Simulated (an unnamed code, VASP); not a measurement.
## MoSe2: VASP beside the unnamed code

Aim: how closely do two programs agree when they are given the same cell, functional and k mesh? The cell is taken from a series of runs on this material, whose earlier steps may have relaxed, scaled, displaced or heated it; both programs get it as it stands.

Main program and level: unnamed code; plane waves, with VASP 6.6.1 beside it; PBEsol.

### 1. Starting point

The cell holds 3 atoms: 1 Mo and 2 Se. Cell: a = 3.185 Å, b = 3.209 Å, c = 29.927 Å, α = 90.0°, β = 90.0°, γ = 119.8°. Vacuum lies along c.

Coordinates:

```cif
data_structure
_symmetry_space_group_name_H-M 'P 1'
_symmetry_Int_Tables_number 1
_cell_length_a 3.1847
_cell_length_b 3.2089
_cell_length_c 29.9272
_cell_angle_alpha 90.000
_cell_angle_beta 90.000
_cell_angle_gamma 119.751
_cell_volume 265.52
loop_
_atom_site_label
_atom_site_type_symbol
_atom_site_fract_x
_atom_site_fract_y
_atom_site_fract_z
_atom_site_occupancy
Mo1 Mo 0.00000 0.00000 0.33414 1
Se2 Se 0.33220 0.66441 0.39203 1
Se3 Se 0.66780 0.33559 0.27626 1
```

### 2. The unnamed code: zone-centre phonons, PBEsol

The unnamed code runs on its PAW soft_1 files.

Second derivatives magnify differences that forces hide, and they need a tight electronic threshold.

Input file input.yaml:

```yaml
crystal:
  lattice:
    - [3.1847176327, 0.0, 0.0]
    - [-1.5923588163, 2.7859054281, 0.0]
    - [0.0, 0.0, 29.9272]
  atoms:
    - { symbol: Mo, position: [0.0, 0.0, 0.3341441899] }
    - { symbol: Se, position: [0.332204664, 0.664409328, 0.39202731] }
    - { symbol: Se, position: [0.667795336, 0.335590672, 0.2762610698] }
  periodic: [true, true, false]
kpoints:
  mp_grid: { grid: [15, 15, 1] }
hamiltonian:
  xc: pbesol
  pseudopotentials: { kind: paw, paw: { folder: soft_1 }, xc_functional: pbe }
scf:
  occupations: { method: methfessel_paxton, width: 0.2 }
output:
  eigenvalues: true
phonons:
  method: dfpt
```

The run is started by

```sh
> dft run input.yaml --threads 4 --pin off --max-ram 16384MiB --backend cpu --events-out ev --progress --plain --runs-dir out
```

Numbers of over 12 decimals in the logs are rounded to 6 here.

Log:

```text
Warning: crystal.symmetry: narrowed to the stabiliser of the run's FFT grids — unitary ops 4 → 2. A phonons.method: dfpt run fills in the rows of the dynamical matrix that it does not solve by its symmetry operations, which is exact only for operations that map its FFT grids onto themselves: filled in by any other, the frequencies could depend on the order in which like atoms are typed, or, by more than the grids' own error, on where the crystal sits among the grids' points. Excluded: 2 operations. The run can therefore solve more perturbations, solve them on more k-points, or both, and cost more. [rest of the remark cut]
Engine: dft, aarch64-unknown-linux-gnu
Pseudopotentials: kind: paw
Pseudopotential: Mo, paw, valence charge 14, recommended cutoff 420 eV (normal), soft_1/Mo.paw
Pseudopotential: Se, paw, valence charge 16, recommended cutoff 420 eV (normal), soft_1/Se.paw
Functional definition: PBEsol
  exchange = pbesol_x
  correlation = pbesol_c
Crystal: 3 atoms, lattice volume = 265.524 Å³
Basis set: ecut = 420 eV, 5281 PW (Γ), exchange–correlation on 48×48×432 points (8 copies of the dense FFT grid, shifted against one another)
Bands: 28, of which v1, the nominal top of the filled ones, is band 23 counted from 1 (22 counted from 0)
Symmetry: 4 space group operations
k-points: 64 of 225 (irreducible under 2 space group operations, time reversal used)
Non-local potential: Mo, projectors of the file, l = 0: 3, l = 1: 2, l = 2: 2, l = 3: 1
Non-local potential: Se, projectors of the file, l = 0: 2, l = 1: 2, l = 2: 3, l = 3: 1
PAW form: soft (Blöchl's): semilocal exchange-correlation on the pseudo side does not see the compensation charge
PAW frozen core: Mo, regenerated for the run's functional, and the local potential with it (the file was generated under x = pbe(κ = 0.804, μ = 0.219515), c = pbe(β = 0.066725))
PAW frozen core: Se, regenerated for the run's functional, and the local potential with it (the file was generated under x = pbe(κ = 0.804, μ = 0.219515), c = pbe(β = 0.066725))
PAW one-centre angular grid: Mo, 590 points (default); XC on 64 Gauss nodes
PAW one-centre angular grid: Se, 590 points (default); XC on 64 Gauss nodes
Initial density: superposition of atomic densities (neutral atoms: chi_scale 0, normalization atom)
Initial wavefunctions: pseudopotential atomic-orbital guess
Functional: x = pbesol(κ = 0.804, μ = 0.123457), c = pbesol(β = 0.046)
SCF iter   1: F=—  HF=-15748.345624 eV  |F-HF|=—  |Δ(HF+E_count)|=         —  Δρ=3.25e-2  dr2=4.12e0  ethr=3.10e-3  ⟨swp⟩=13.2  Hψ=12400  notcnv=0
preconditioner: auto → LDOS  [metal: Δε(μ)=0.074 eV  Ē_g=9.014 eV  σ=0.200 eV  W_gap=0.31  n_scr=18 (ndim 8)  ℏωp=9.7 eV  f_vac=0.753  D(μ)=1.02/eV (n_scr^D=6)  β→1.0]
SCF iter   2: F=—  HF=-15748.075392 eV  |F-HF|=—  |Δ(HF+E_count)|=   2.70e-1  S|Δr|=    0.00e0  Δρ=3.10e-2  dr2=3.99e0  ethr=3.10e-3  ⟨swp⟩=4.0  Hψ=5089  notcnv=0  defer=14
SCF iter   3: F=—  HF=-15747.353485 eV  |F-HF|=—  |Δ(HF+E_count)|=   7.22e-1  S|Δr|=    0.00e0  Δρ=4.84e-3  dr2=1.46e-1  ethr=3.10e-3  ⟨swp⟩=3.3  Hψ=4896  notcnv=0  defer=11
SCF iter   4: F=—  HF=-15747.336348 eV  |F-HF|=—  |Δ(HF+E_count)|=   1.71e-2  S|Δr|=    0.00e0  Δρ=1.03e-3  dr2=7.52e-3  ethr=3.18e-4  ⟨swp⟩=2.8  Hψ=2834  notcnv=0  defer=11
SCF iter   5: F=—  HF=-15747.334201 eV  |F-HF|=—  |Δ(HF+E_count)|=   2.15e-3  S|Δr|=    0.00e0  Δρ=3.03e-4  dr2=1.67e-4  ethr=1.63e-5  ⟨swp⟩=3.8  Hψ=3395  notcnv=0  defer=11
SCF iter   6: F=—  HF=-15747.334311 eV  |F-HF|=—  |Δ(HF+E_count)|=   1.10e-4  S|Δr|=    0.00e0  Δρ=6.11e-5  dr2=1.14e-5  ethr=3.63e-7  ⟨swp⟩=3.5  Hψ=4038  notcnv=0  defer=11
SCF iter   7: F=—  HF=-15747.334307 eV  |F-HF|=—  |Δ(HF+E_count)|=   3.68e-6  S|Δr|=    0.00e0  Δρ=1.76e-5  dr2=4.60e-7  ethr=2.47e-8  ⟨swp⟩=3.6  Hψ=4008  notcnv=0  defer=11
SCF iter   8: F=—  HF=-15747.334300 eV  |F-HF|=—  |Δ(HF+E_count)|=   7.31e-6  S|Δr|=    0.00e0  Δρ=4.67e-6  dr2=5.65e-8  ethr=1.00e-9  ⟨swp⟩=4.0  Hψ=4329  notcnv=0  defer=11
SCF iter   9: F=—  HF=-15747.334300 eV  |F-HF|=—  |Δ(HF+E_count)|=   4.37e-8  S|Δr|=    0.00e0  Δρ=1.14e-6  dr2=3.51e-9  ethr=1.23e-10  ⟨swp⟩=3.1  Hψ=3757  notcnv=0  defer=11
SCF iter  10: F=—  HF=-15747.334300 eV  |F-HF|=—  |Δ(HF+E_count)|=   7.35e-9  S|Δr|=    0.00e0  Δρ=1.88e-7  dr2=7.78e-11  ethr=7.64e-12  ⟨swp⟩=3.6  Hψ=3339  notcnv=0  defer=11
SCF iter  11: F=-15747.334300 eV  HF=-15747.334300 eV  |F-HF|=1.24e-10  |Δ(HF+E_count)|=   2.01e-9  S|Δr|=    0.00e0  Δρ=4.09e-8  dr2=5.36e-12  ethr=1.00e-12  ⟨swp⟩=18.1  Hψ=14601  notcnv=0
SCF 1 converged in 11 iterations: F = -15747.334300 eV  dr2 = 5.36e-12
  greatest PAW one-centre occupation: 1.000 electrons in one spin orbital (limit 2), on the Se atom at site 2 (counted from 0), in its partial waves of l = 2
DFPT response loops at Γ: preconditioner auto → none (partly filled bands, converged f_vac=0.759); β = 0.50; Broyden in place of MSR1
SCF converged after 11 iterations
Stability not checked: this state was not tested for a lower state beside it, because cold or Methfessel-Paxton smearing, or corrected tetrahedra, fill the levels in a way that the test cannot read (fill_not_monotonic; see scf.lower_state_search)
Free energy (F): -15747.334300 eV
Harris-Foulkes:  -15747.334300 eV  (|F-HF|=1.24e-10)
Internal energy: -15747.336747 eV  (E = F + TS)
E sigma→0 (E₀):  -15747.334912 eV
Entropy (-TS):   0.002447 eV (0.816 meV/atom)
Fermi energy:    -4.590094 eV
Step filling:    the computed levels leave a gap of 0.0144 eV = 0.1 smearing widths at the electron count; against every level under it full and every level over it empty, smearing changes F+E_penalty+E_count by +0.781 meV and its σ→0 estimate by +0.170 meV
--- Per-component energies (eV) ---
  E_band       = -1615.907611
  E_kinetic    = 645.260969
  E_local      = -129446.913533  (includes V_loc(G=0)·N_el)
  E_nonlocal   = -554.298645
  E_hartree    = 64340.151887
  E_xc         = -344.850882
  E_vxc        = -400.514283  (∫ρ·V_xc dr)
  E_paw        = -7327.239975  (= ΣΔE_a)
  E_vpaw       = -539.745087  (= ΣTr[D̂ρ^β])
  E_aug_tail   = -0.000691  (compensation charges beyond the density's cutoff)
  E_ewald      = 56938.327919
  E_core_change = 2.226204  (= ΣΔE_core)
  E_smearing   = 0.002447  (= −TS)
  E_closure    = 0.000000  (closes the sum)
  Σ components = -15747.334300   (vs F -15747.334300, Δ=0.00e0)
--- Band table (eV; the first three rows and the last of 64) ---
  k-point 0: bands = [... 19 lower, -7.5258, -6.0947, -5.3346, -5.2394, -3.8055, -3.7092, -1.1099 (-1.1099°), -1.0610, ... 1 higher]
  k-point 1: bands = [... 19 lower, -7.2844, -6.1130, -5.5620, -5.3946, -3.9672, -3.5985, -1.5016 (-1.5016°), -1.1248, ... 1 higher]
  k-point 2: bands = [... 19 lower, -7.1276, -6.4789, -5.8957, -5.6922, -4.1686, -3.4259, -2.1842, -1.2480, ... 1 higher]
  k-point 63: bands = [... 19 lower, -8.5684, -8.2571, -7.4493, -4.9206, -4.4527, -2.9628, -2.5970, -0.9181, ... 1 higher]
  ° read free of the cell's end (the report's vacuum.weakly_bound_levels)
--- Phonons (Γ-DFPT): 9 representative perturbations + reference, on 64 of 225 k-points (Σ response iterations 40) ---
  ASR residual: 6.070e-5 → 0.000e0 eV/Å²; symmetrization residual: 2.387e-5 eV/Å²
  The last average, over the group as it would stand without the narrowing to the FFT grids, took up to 1.319e-5 eV/Å² of the zone centre's force constants
  ASR residual per site (eV/Å²): 5.69e-5 3.32e-5 6.07e-5
  Γ frequencies (cm⁻¹): 0.00 0.00 0.00 155.75 156.36 199.85 203.98 226.60 298.49
  non-analytic LO–TO correction: not included (Born effective charges unavailable; polar crystals: no LO–TO splitting at Γ)
```

Elapsed: 2.7 min, on 4 threads of Arm Neoverse V1, shared host; peak memory 1.8 GiB.

Reading the cycles: dr2 is the Hartree energy of the density residual (eV), the measure of convergence; HF is the Harris–Foulkes estimate of the energy, which meets the free energy F at convergence.

(Part 1 of 2 ends here.)

[Lines on the potential files, build, host, timing and source positions are cut from VASP's logs without a mark.]

[Logs are printed without paths, hosts, clocks, repeated set-up lines and the standing remarks that a program may print on its own settings, such as how far it seeks lower states.]

[Hosts, paths, dates, database ids (printed as entryN), source tags and the programs' standing remarks are cut or masked in the printed files.]

[VASP runs that did not converge can be left out without a line of their own.]
